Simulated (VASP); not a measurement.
Runs of VASP 6.6.1 on B. The structure is that of space group P-3m1 (No. 164), or close to it. The cells are those of the table. 

```csv
task,cell,k mesh,cutoff (eV),gap on the mesh (eV),pressure (GPa),relaxed volume (Å³/atom),largest force (eV/Å)
single point,"a = 2.397, b = 2.397, c = 9.257 Å, angles 90.0, 90.0, 120.0°, 7 atoms",6 × 6 × 2,520,none,-0.1,-,0.02
relaxation of cell and atoms,"relaxed from a = 2.474, b = 2.474, c = 9.665 Å, angles 90.0, 90.0, 120.0°, 7 atoms",6 × 6 × 2,600,-,0.1,(b),0.02
single point,"a = 2.351, b = 2.351, c = 9.494 Å, angles 90.0, 90.0, 120.0°, 7 atoms",18 × 18 × 4,520,none,-0.1,-,-
relaxation of cell and atoms,"relaxed from a = 2.337, b = 2.337, c = 9.581 Å, angles 90.0, 90.0, 120.0°, 7 atoms",18 × 18 × 4,600,-,0.0,6.49,0.01
single point,"a = 2.337, b = 2.337, c = 9.581 Å, angles 90.0, 90.0, 120.0°, 7 atoms",12 × 12 × 2,520,none,0.0,-,0.01
relaxation of cell and atoms,"relaxed from a = 2.397, b = 2.397, c = 9.257 Å, angles 90.0, 90.0, 120.0°, 7 atoms",12 × 12 × 2,600,-,-0.2,6.48,0.03
single point,"a = 2.474, b = 2.474, c = 9.665 Å, angles 90.0, 90.0, 120.0°, 7 atoms",6 × 6 × 2,520,none,(a),-,0.31
```

Alike in all rows: level PBE; potentials or basis VASP PAW PBE potentials, release 64 (B); no spin polarisation; smearing gaussian 0.1 eV.

Question: Estimate the missing entries.

Answer: (a) -20.5; (b) 6.57.

Caveats: some runs use coarse meshes; the bands computed are all filled at some k points, so no gap is given (some runs).

A gap of «none» marks levels without a gap at the run's occupations.

Wall time of the runs with 7 atoms in the input: PBE single point (4 runs), 16 s to 2.8 min each; PBE cell relaxation (3 runs), 1.9 to 9.9 min each. They ran on one MPI rank of Intel Xeon 6975P-C. Launch command: `mpirun -np 1 vasp_std > vasp.out`. Each time covers all that its run computed. The hosts were shared, so the times are rough.

A closer look at the VASP input:

The output of some of the VASP runs behind these results holds a warning:

```
Your highest band is occupied at some k-points! Unless you are
performing a calculation for an insulator or semiconductor, without
unoccupied bands, you have included TOO FEW BANDS!! Please increase
the parameter NBANDS in file INCAR to ensure that the highest band
is unoccupied at all k-points. It is always recommended to include
a few unoccupied bands to accelerate the convergence of
molecular-dynamics runs (even for insulators or semiconductors),
since the presence of unoccupied bands improves wavefunction
prediction and helps to suppress 'band-crossings'.
```

With so few bands the highest one wasn't always empty. A run without an empty band can't tell whether further states should be occupied, and if they should, its results are off.

The runs in the next table were repeated with the change shown and all else as before. The warning no longer appears. No other runs are compared here.

| run | change | quantity | first run | second run |
| --- | --- | --- | --- | --- |
| B, PBE, 12×12×2 mesh | NBANDS default → 20 | relaxed volume per atom (Å³) | 6.48 | 6.49 |
| B, PBE, 6×6×2 mesh | NBANDS default → 20 | relaxed volume per atom (Å³) | 6.57 | 6.57 |
| B, PBE, 18×18×4 mesh | NBANDS default → 20 | relaxed volume per atom (Å³) | 6.49 | 6.49 |

The values in the table hardly move, which could only be known by checking.

All runs used VASP 6.6.1, the later ones in a build with local bug fixes. The second runs took 53 s to 231 s each on one core of an Intel Xeon, on a shared host.
